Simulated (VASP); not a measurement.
# Vibrations of Te at several levels of theory, part 3 of 3

Aim: the vibrations of Te at the zone centre, at several levels of theory. The starting structure is a measured crystal structure from the Crystallography Open Database.

VASP 6.6.1.

Results so far: LDA E (2) 126.6 cm⁻¹; LDA at the measured cell E (2) 127.8 cm⁻¹; PBEsol E (2) 125.9 cm⁻¹.

## (5) Modes with PBE

Level of this step: PBE; plane waves and PAW (Te) (VASP).

PBE, the usual starting point, adds the gradient of the density. The cell comes from a relaxation at this level, not shown (104.93 Å³).

File INCAR:

```
SYSTEM = Te
PREC = Accurate
ENCUT = 450
EDIFF = 1E-08
NELM = 100
ISMEAR = 0
SIGMA = 0.03
LREAL = .FALSE.
ALGO = Normal
GGA = PE
NBANDS = 15
LORBIT = 11
LWAVE = .FALSE.
LCHARG = .FALSE.
KPAR = 4
IBRION = 8
LEPSILON = .TRUE.
LPEAD = .TRUE.
ISIF = 2
```

File POSCAR:

```
Te
1.0
    4.5085635967      0.0000000000      0.0000000000
   -2.2542817983      3.9045306092      0.0000000000
    0.0000000000      0.0000000000      5.9603898890
Te
3
Direct
    0.7305097959      0.7305097959      0.0000000000
    0.0000000000      0.2694902041      0.6666666667
    0.2694902041      0.0000000000      0.3333333333
```

File KPOINTS:

```
Automatic mesh
0
Gamma
8 8 6
0 0 0
```

PAW data sets: Te (PBE family, release 64).

Run with:

```console
$ mpirun -np 4 vasp_std
```

The log of the run:

```text
[banner, memory and clock lines left out]
running    4 mpi-ranks, on    1 nodes
[...]
LDA part: xc-table for (Slater+PW92), standard interpolation
 POSCAR, INCAR and KPOINTS ok, starting setup
[...]
entering main loop
       N       E                     dE             d eps       ncg     rms          rms(c)
DAV:   1     0.680405897346E+02    0.68041E+02   -0.60053E+03  1500   0.852E+02
DAV:   2    -0.490789014162E+01   -0.72948E+02   -0.69880E+02  1999   0.134E+02
DAV:   3    -0.936437231796E+01   -0.44565E+01   -0.44338E+01  1738   0.373E+01
DAV:   4    -0.944841368072E+01   -0.84041E-01   -0.84026E-01  2361   0.603E+00
[...]
DAV:  13    -0.942659929823E+01   -0.16702E-06   -0.48483E-07  1836   0.418E-03    0.204E-03
DAV:  14    -0.942659933432E+01   -0.36082E-07   -0.18236E-08  1769   0.841E-04    0.364E-04
DAV:  15    -0.942659933584E+01   -0.15243E-08   -0.80296E-09  1450   0.566E-04
   1 F= -.94265993E+01 E0= -.94265993E+01  d E =-.572419E-17
 Linear response reoptimize wavefunctions to high precision
[...]
RMM:  11    -0.465362257499E-01    0.29763E-10   -0.73295E-09 10864   0.109E-05    0.117E-05
 first order change of Fermi-energy   0.12346E+00
 force on displaced ion       1 direction 1 :  -2.470  -0.307  -0.606
 Born effective charge ion    1 direction 1 :  -1.360   2.290   2.632
 Linear response progress:
  Degree of freedom:   2/  2
       N       E                     dE             d eps       ncg     rms          rms(c)
RMM:   1    -0.565427255722E-01   -0.56543E-01    0.44093E-02 14022   0.105E+00
RMM:   2    -0.538627038016E-01    0.26800E-02   -0.28196E-03  9289   0.295E-01    0.201E-01
RMM:   3    -0.536807250093E-01    0.18198E-03   -0.35779E-04  9783   0.858E-02    0.135E-01
RMM:   4    -0.536422271336E-01    0.38498E-04   -0.15037E-05  9981   0.240E-02    0.662E-02
[...]
RMM:  10    -0.536335231806E-01   -0.51384E-07   -0.23580E-08 10638   0.638E-05    0.980E-06
RMM:  11    -0.536335337638E-01   -0.10583E-07   -0.45168E-09 10546   0.185E-05    0.614E-06
RMM:  12    -0.536335338520E-01   -0.88250E-10    0.11856E-09 10521   0.637E-06    0.172E-06
 first order change of Fermi-energy  -0.25040E-04
 force on displaced ion       1 direction 3 :  -0.604   0.352  -4.890
 Born effective charge ion    1 direction 3 :   2.075  -1.172  -0.004
 Born effective charges drift removed
 Linear response finished
```

The job ended after 9.5 min (4 MPI ranks of AMD EPYC 7R43, shared host; peak memory 2.7 GiB).

OUTCAR, selected parts (step 5):

```text
  Total        0.0043729      0.0043729      0.0040943      0.0000000      0.0000000      0.0000000
  in kB        0.0667719      0.0667719      0.0625182      0.0000000      0.0000000      0.0000000
  external PRESSURE =       0.0653540 kB  Pullay stress =       0.0000000 kB

 POSITION                                       TOTAL-FORCE (eV/Angst)
 -----------------------------------------------------------------------------------
      1.64677      2.85230      0.00000        -0.000391     -0.000677      0.000000
     -0.60751      1.05223      3.97359        -0.000391      0.000677      0.000000
      1.21501      0.00000      1.98680         0.000782      0.000000     -0.000000
 -----------------------------------------------------------------------------------
    total drift:                                0.000000     -0.000000      0.000000

 MACROSCOPIC STATIC DIELECTRIC TENSOR (including local field effects in DFT)
 ------------------------------------------------------
          33.644859     0.000000     0.000000
           0.000000    33.644859     0.000000
           0.000000     0.000000    53.237099
 ------------------------------------------------------

 MACROSCOPIC STATIC DIELECTRIC TENSOR IONIC CONTRIBUTION
 ------------------------------------------------------
          16.325009     0.000000    -0.000000
           0.000000    16.325009    -0.000000
          -0.000000     0.000000    14.684650
 ------------------------------------------------------

[... 1 part as in an earlier step ...]

[... 1 further part left out ...]
```

With PBE the modes are E (2) 129.4, A1 107.1, A2 83.3, E (1) 81.3 cm⁻¹; the largest shift is +10.7 cm⁻¹, in A1, from LDA.

## (6) Modes with PBEsol + D3(BJ)

D3 with Becke-Johnson damping keeps a finite attraction at short range. The cell comes from a relaxation at this level, not shown (90.64 Å³).

File INCAR:

```
SYSTEM = Te
PREC = Accurate
ENCUT = 450
EDIFF = 1E-08
NELM = 100
ISMEAR = 0
SIGMA = 0.03
LREAL = .FALSE.
ALGO = Normal
GGA = PS
IVDW = 12
NBANDS = 15
LORBIT = 11
LWAVE = .FALSE.
LCHARG = .FALSE.
KPAR = 4
IBRION = 6
NFREE = 2
POTIM = 0.015
NSW = 1
ISIF = 2
```

File POSCAR:

```
Te
1.0
    4.1922254906      0.0000000000      0.0000000000
   -2.0961127453      3.6305737732      0.0000000000
    0.0000000000      0.0000000000      5.9551044812
Te
3
Direct
    0.7052329391      0.7052329391      0.0000000000
    0.0000000000      0.2947670609      0.6666666667
    0.2947670609      0.0000000000      0.3333333333
```

KPOINTS is that of step 5.

Run with:

```console
$ mpirun -np 4 vasp_std
```

The log of the run:

```text
[banner, memory and clock lines left out]
running    4 mpi-ranks, on    1 nodes
[...]
[... a notice as in an earlier step ...]

 LDA part: xc-table for (Slater+PW92), standard interpolation
 POSCAR, INCAR and KPOINTS ok, starting setup
[...]
entering main loop
       N       E                     dE             d eps       ncg     rms          rms(c)
DAV:   1     0.677350354981E+02    0.67735E+02   -0.60766E+03  1500   0.865E+02
DAV:   2    -0.636891834436E+01   -0.74104E+02   -0.70848E+02  2100   0.137E+02
DAV:   3    -0.104908763736E+02   -0.41220E+01   -0.41045E+01  1731   0.370E+01
DAV:   4    -0.105569820935E+02   -0.66106E-01   -0.66095E-01  2236   0.554E+00
[...]
DAV:  12    -0.105394811058E+02   -0.70979E-07   -0.41295E-07  1983   0.379E-03    0.244E-03
DAV:  13    -0.105394810645E+02    0.41230E-07   -0.49064E-08  1808   0.139E-03    0.914E-04
DAV:  14    -0.105394810651E+02   -0.56787E-09   -0.16682E-09  1170   0.268E-04
   1 F= -.11916318E+02 E0= -.11916318E+02  d E =-.424570E-08
[... from here on, the cycles between the ionic steps are left out ...]
   2 F= -.11916063E+02 E0= -.11916063E+02  d E =-.347683E-08
   3 F= -.11916054E+02 E0= -.11916054E+02  d E =-.143130E-07
   4 F= -.11915746E+02 E0= -.11915746E+02  d E =-.963171E-07
   5 F= -.11915746E+02 E0= -.11915746E+02  d E =-.962545E-07
 Finite differences progress:
  Degree of freedom:   2/  2
  Displacement:        2/  2
  Total:               4/  4
```

Run time: 2.5 min. Hardware: 4 MPI ranks; peak memory 1.6 GiB; 9.7 min of CPU time.

From OUTCAR (step 6):

```text
 Edisp (eV)   -1.37683

 Edisp (eV)   -1.37683

  Total      -0.02051     0.02081    -0.00080    -0.01165    -0.04844    -0.02778
  in kB      -0.36261     0.36778    -0.01408    -0.20591    -0.85620    -0.49114
  external pressure =       -0.00 kB  Pullay stress =        0.00 kB

 POSITION                                       TOTAL-FORCE (eV/Angst)
 -----------------------------------------------------------------------------------
      1.47825      2.56040     -0.01500         0.003278     -0.002401      0.076214
     -0.61786      1.07017      3.97007         0.000121      0.004243     -0.039224
      1.23573      0.00000      1.98503        -0.003399     -0.001842     -0.036990
 -----------------------------------------------------------------------------------
    total drift:                               -0.000008      0.000016      0.000043

  FREE ENERGIE OF THE ION-ELECTRON SYSTEM (eV)
  ---------------------------------------------------
  free  energy   TOTEN  =       -11.9157459461 eV

  energy  without entropy=      -11.9157458499  energy(sigma->0) =      -11.91574590

[... 1 part as in an earlier step ...]

[... 2 further parts left out ...]
[key lines of the parts left out:]
E-fermi :   7.3066
```

The last energy, forces and stress in OUTCAR belong to the last displaced cell, not to that of POSCAR.

With PBEsol + D3(BJ) the modes are E (2) 128.0, A1 94.3, A2 89.1, E (1) 80.0 cm⁻¹; the largest shift is -2.1 cm⁻¹, in A1, from LDA.

## (7) Modes with r2SCAN

r2SCAN adds the kinetic-energy density, costs more than a GGA and is run with LASPH. The cell comes from a relaxation at this level, not shown (108.52 Å³).

INCAR: that of step 6 with these lines changed.

```diff
@@ -9,4 +9,4 @@
 ALGO = Normal
-GGA = PS
-IVDW = 12
+METAGGA = R2SCAN
+LASPH = .TRUE.
 NBANDS = 15
```

File POSCAR:

```
Te
1.0
    4.6034388976      0.0000000000      0.0000000000
   -2.3017194488      3.9866950300      0.0000000000
    0.0000000000      0.0000000000      5.9130869868
Te
3
Direct
    0.7446375207      0.7446375207      0.0000000000
    0.0000000000      0.2553624793      0.6666666667
    0.2553624793      0.0000000000      0.3333333333
```

KPOINTS is that of step 6.

Run with:

```console
$ mpirun -np 4 vasp_std
```

The log of the run:

```text
[banner, memory and clock lines left out]
running    4 mpi-ranks, on    1 nodes
[...]
[... a notice as in an earlier step ...]

 LDA part: xc-table for (None), standard interpolation
 POSCAR, INCAR and KPOINTS ok, starting setup
[...]
entering main loop
       N       E                     dE             d eps       ncg     rms          rms(c)
DAV:   1     0.291578120994E+00    0.29158E+00   -0.61175E+03  1500   0.871E+02
DAV:   2    -0.748225468457E+02   -0.75114E+02   -0.71334E+02  1992   0.138E+02
DAV:   3    -0.792563920572E+02   -0.44338E+01   -0.44133E+01  1808   0.379E+01
DAV:   4    -0.793243120392E+02   -0.67920E-01   -0.67909E-01  2177   0.561E+00
[...]
DAV:  12    -0.762453565860E+02    0.11866E-06   -0.54936E-06  1969   0.148E-02    0.518E-03
DAV:  13    -0.762453562197E+02    0.36628E-06   -0.40400E-07  2125   0.504E-03    0.220E-03
DAV:  14    -0.762453562255E+02   -0.57885E-08   -0.22700E-08  1799   0.991E-04
   1 F= -.76245356E+02 E0= -.76245356E+02  d E =-.923891E-23
[... from here on, the cycles between the ionic steps are left out ...]
   2 F= -.76245027E+02 E0= -.76245027E+02  d E =-.245000E-11
   3 F= -.76245023E+02 E0= -.76245023E+02  d E =-.723042E-11
   4 F= -.76244712E+02 E0= -.76244712E+02  d E =-.705108E-21
   5 F= -.76244712E+02 E0= -.76244712E+02  d E =-.704382E-21
 Finite differences progress:
  Degree of freedom:   2/  2
  Displacement:        2/  2
  Total:               4/  4
```

Run time: 13 min. Hardware: 4 MPI ranks; peak memory 1.8 GiB.

Parts of OUTCAR (step 7):

```text
  Total       -0.0404804      0.0433824      0.0025032     -0.0235074     -0.1005579     -0.0570518
  in kB       -0.5976479      0.6404930      0.0369563     -0.3470603     -1.4846265     -0.8423073
  external PRESSURE =       0.0266005 kB  Pullay stress =       0.0000000 kB

 POSITION                                       TOTAL-FORCE (eV/Angst)
 -----------------------------------------------------------------------------------
      1.71395      2.96864     -0.01500         0.012191     -0.009049      0.085956
     -0.58777      1.01805      3.94206        -0.000186      0.016216     -0.043765
      1.17555      0.00000      1.97103        -0.012004     -0.007167     -0.042191
 -----------------------------------------------------------------------------------
    total drift:                               -0.000001     -0.000002      0.000083

  FREE ENERGIE OF THE ION-ELECTRON SYSTEM (eV)
  ---------------------------------------------------
  free  energy   TOTEN  =       -76.2447118867 eV

  energy  without entropy=      -76.2447118867  energy(sigma->0) =      -76.24471189

[... 1 part as in an earlier step ...]

[... 2 further parts left out ...]
[key lines of the parts left out:]
E-fermi :   5.2041
```

With r2SCAN the modes are E (2) 142.4, A1 127.8, E (1) 88.1, A2 82.3 cm⁻¹; the largest shift is +31.4 cm⁻¹, in A1, from LDA.

## (8) Modes with r2SCAN + rVV10

rVV10 adds a nonlocal correlation energy for dispersion. The cell comes from a relaxation at this level, not shown (103.13 Å³).

INCAR: that of step 7 with these lines changed.

```diff
@@ -10,2 +10,6 @@
 METAGGA = R2SCAN
+LUSE_VDW = .TRUE.
+IVDW_NL = 2
+BPARAM = 11.95
+CPARAM = 0.0093
 LASPH = .TRUE.
```

File POSCAR:

```
Te
1.0
    4.4717806209      0.0000000000      0.0000000000
   -2.2358903104      3.8726756178      0.0000000000
    0.0000000000      0.0000000000      5.9550081653
Te
3
Direct
    0.7346815890      0.7346815890      0.0000000000
    1.0000000000      0.2653184110      0.6666666667
    0.2653184110      0.0000000000      0.3333333333
```

KPOINTS is that of step 7.

Run with:

```console
$ mpirun -np 4 vasp_std
```

The log of the run:

```text
[banner, memory and clock lines left out]
running    4 mpi-ranks, on    1 nodes
[...]
|                                                                             |
|               ----> ADVICE to this user running VASP <----                  |
|                                                                             |
|     You have switched on vdW-DFT.                                           |
|     This routine was written and supplied by Jiri Klimes. We recommend      |
|     that you carefully read and cite the following publications:            |
|       J. Klimes, D.R. Bowler, A. Michelides                                 |
|          J. Phys.: Cond Matt. 22 022201 (2010)                              |
|       J. Klimes, D.R. Bowler, A. Michelides                                 |
|          Phys. Rev. B. 83, 195131 (2011)                                    |
|     and references therein.                                                 |
|                                                                             |

[...]
DAV:  13    -0.757419171236E+02    0.28441E-06   -0.23106E-07  2039   0.380E-03    0.192E-03
Total rVV10 correction in eV:      0.4884638    27.8910399
Total rVV10 correction in eV:      0.4884638    27.8910399
Total rVV10 correction in eV:      0.4884638    27.8910399
Total rVV10 correction in eV:      0.4884638    27.8910399
DAV:  14    -0.757419171154E+02    0.81967E-08   -0.21165E-08  1711   0.941E-04
Total rVV10 correction in eV:      0.4884633    27.8910399
Total rVV10 correction in eV:      0.4884633    27.8910399
Total rVV10 correction in eV:      0.4884633    27.8910399
Total rVV10 correction in eV:      0.4884633    27.8910399
Total rVV10 correction in eV:      0.4884634    27.8910399
Total rVV10 correction in eV:      0.4884634    27.8910399
Total rVV10 correction in eV:      0.4884634    27.8910399
Total rVV10 correction in eV:      0.4884634    27.8910399
   1 F= -.75741917E+02 E0= -.75741917E+02  d E =-.144228E-14
[... from here on, the cycles between the ionic steps are left out ...]
   2 F= -.75741594E+02 E0= -.75741594E+02  d E =-.782869E-16
   3 F= -.75741599E+02 E0= -.75741599E+02  d E =-.367731E-15
   4 F= -.75741296E+02 E0= -.75741296E+02  d E =-.345227E-13
   5 F= -.75741296E+02 E0= -.75741296E+02  d E =-.344848E-13
 Finite differences progress:
  Degree of freedom:   2/  2
  Displacement:        2/  2
  Total:               4/  4
```

The job ended after 15 min (4 MPI ranks; peak memory 2 GiB).

Parts of OUTCAR (step 8):

```text
  Total       -0.0385400      0.0350154     -0.0021617     -0.0206496     -0.0876523     -0.0498364
  in kB       -0.5987537      0.5439952     -0.0335846     -0.3208103     -1.3617584     -0.7742542
  external PRESSURE =      -0.0294477 kB  Pullay stress =       0.0000000 kB

 POSITION                                       TOTAL-FORCE (eV/Angst)
 -----------------------------------------------------------------------------------
      1.64267      2.84518     -0.01500         0.009025     -0.007215      0.082803
     -0.59322      1.02749      3.97001        -0.000283      0.012611     -0.042251
      1.18645      0.00000      1.98500        -0.008742     -0.005396     -0.040552
 -----------------------------------------------------------------------------------
    total drift:                                0.000041     -0.000016      0.000161

  FREE ENERGIE OF THE ION-ELECTRON SYSTEM (eV)
  ---------------------------------------------------
  free  energy   TOTEN  =       -75.7412957064 eV

  energy  without entropy=      -75.7412957064  energy(sigma->0) =      -75.74129571

[... 1 part as in an earlier step ...]

[... 2 further parts left out ...]
[key lines of the parts left out:]
E-fermi :   5.7680
```

With r2SCAN + rVV10 the modes are E (2) 137.3, A1 117.5, E (1) 88.0, A2 87.9 cm⁻¹; the largest shift is +21.1 cm⁻¹, in A1, from LDA.

## (9) The runs compared

```
                     run  E (2)     A1    A2  E (1)                method  core minutes
                     LDA  126.6   96.4  89.1   81.0   perturbation theory          26.3
LDA at the measured cell  127.8  104.5  84.7   81.1   perturbation theory          27.7
                  PBEsol  125.9   97.1  88.0   80.4   perturbation theory          27.8
                     PBE  129.4  107.1  83.3   81.3   perturbation theory          38.1
         PBEsol + D3(BJ)  128.0   94.3  89.1   80.0  finite displacements           9.8
                  r2SCAN  142.4  127.8  82.3   88.1  finite displacements          50.7
          r2SCAN + rVV10  137.3  117.5  87.9   88.0  finite displacements          60.3
```

Modes are in cm⁻¹, degenerate ones as one, matched between runs by symmetry and order. A number in brackets counts the listed modes of one symmetry from the lowest. The symmetry labels come from an automatic analysis and can be wrong where levels nearly coincide. Core minutes are wall time times ranks of the run shown, on a shared host.

## (10) Summary of results

```json
{
  "E (2), LDA": "126.6 cm⁻¹",
  "E (1), LDA": "81.0 cm⁻¹",
  "E (2), LDA at the measured cell": "127.8 cm⁻¹",
  "E (1), LDA at the measured cell": "81.1 cm⁻¹",
  "E (2), PBEsol": "125.9 cm⁻¹",
  "E (1), PBEsol": "80.4 cm⁻¹",
  "E (2), PBE": "129.4 cm⁻¹",
  "E (1), PBE": "81.3 cm⁻¹",
  "E (2), PBEsol + D3(BJ)": "128.0 cm⁻¹",
  "E (1), PBEsol + D3(BJ)": "80.0 cm⁻¹",
  "E (2), r2SCAN": "142.4 cm⁻¹",
  "E (1), r2SCAN": "88.1 cm⁻¹",
  "E (2), r2SCAN + rVV10": "137.3 cm⁻¹",
  "E (1), r2SCAN + rVV10": "88.0 cm⁻¹"
}
```

What this shows: On the cells relaxed at each level, the E (2) mode of Te, the highest of the listed ones in the run with LDA, lies between 126 cm⁻¹ (PBEsol) and 142 cm⁻¹ (r2SCAN). On the cells relaxed at each level, the E (1) mode of Te, the lowest of the listed ones in the run with LDA, lies between 80.0 cm⁻¹ (PBEsol + D3(BJ)) and 88.1 cm⁻¹ (r2SCAN). Taking the measured cell, +8.6 % in volume, instead of the one relaxed with LDA moves A1 by +8.1 cm⁻¹. The edges differ by a +4.2 %, b +4.2 % and c -0.1 %. Some levels use perturbation theory and the others finite displacements, so their times can't be compared. LASPH is on in some of these runs and off in others, which adds a little to the differences. The dielectric constants and Born charges in the logs aren't compared here; at a small gap they can be far off, and in a run without a gap they mean nothing. The relaxed cells differ from the measured one by up to 6 % along an edge (PBEsol + D3(BJ)), so the modes are those of cells that far off. The frequencies are harmonic. Further runs on this material are not shown.

## A fault in the set-up: too coarse a k mesh for the dielectric tensor

The dielectric tensor of the phonon run in step 5 comes from a 8×8×6 mesh. It converges far more slowly with the k mesh than the energy does, because the transitions with the least energy weigh most and often lie in a small part of the zone. VASP doesn't warn of that, so only denser meshes can show it.

The rerun has a denser mesh (without the modes, to save time). Changes to INCAR:

```diff
-KPAR = 4
-IBRION = 8
```

KPOINTS:

```
Automatic mesh
0
Gamma
32 32 24
0 0 0
```

VASP rounds the bands to 16 for these ranks. The runs of the test:

| run | k mesh | ε∞ xx | ε∞ zz | wall time |
| --- | --- | --- | --- | --- |
| first run | 8×8×6 | 33.645 | 53.237 | 9.5 min |
| the same again | 8×8×6 | 33.645 | 53.237 | 1.7 min (on 32 ranks) |
| test | 12×12×9 | 35.895 | 55.463 | 2.6 min (on 32 ranks) |
| test | 16×16×12 | 39.040 | 57.501 | 6.1 min (on 32 ranks) |
| test | 24×24×18 | 37.939 | 58.257 | 43 min (on 8 ranks) |
| rerun | 32×32×24 | 38.001 | 58.726 | 2.5 h |

The last step of the series changes these results by at most 0.469 in ε∞, which is about how well the rerun is converged in this setting. The first run was on 4 MPI ranks of AMD EPYC 7R43 (Zen 3), shared host. The new runs used another build of VASP 6.6.1, and the rerun was on 4 MPI ranks of AMD EPYC (Zen 3) in a virtual machine, shared host.

ε∞ xx goes from 33.645 to 38.001 (+12.9 %) and ε∞ zz goes from 53.237 to 58.726 (+10.3 %). These values supersede the first ones. Other numbers and conclusions above still rest on the first settings, and may be off too.

[Lines on the potential files, build, host, timing and source positions are cut from VASP's logs without a mark.]

[Logs are printed without paths, hosts, clocks, repeated set-up lines and the standing remarks that a program may print on its own settings, such as how far it seeks lower states.]

[Hosts, paths, dates, database ids (printed as entryN), source tags and the programs' standing remarks are cut or masked in the printed files.]
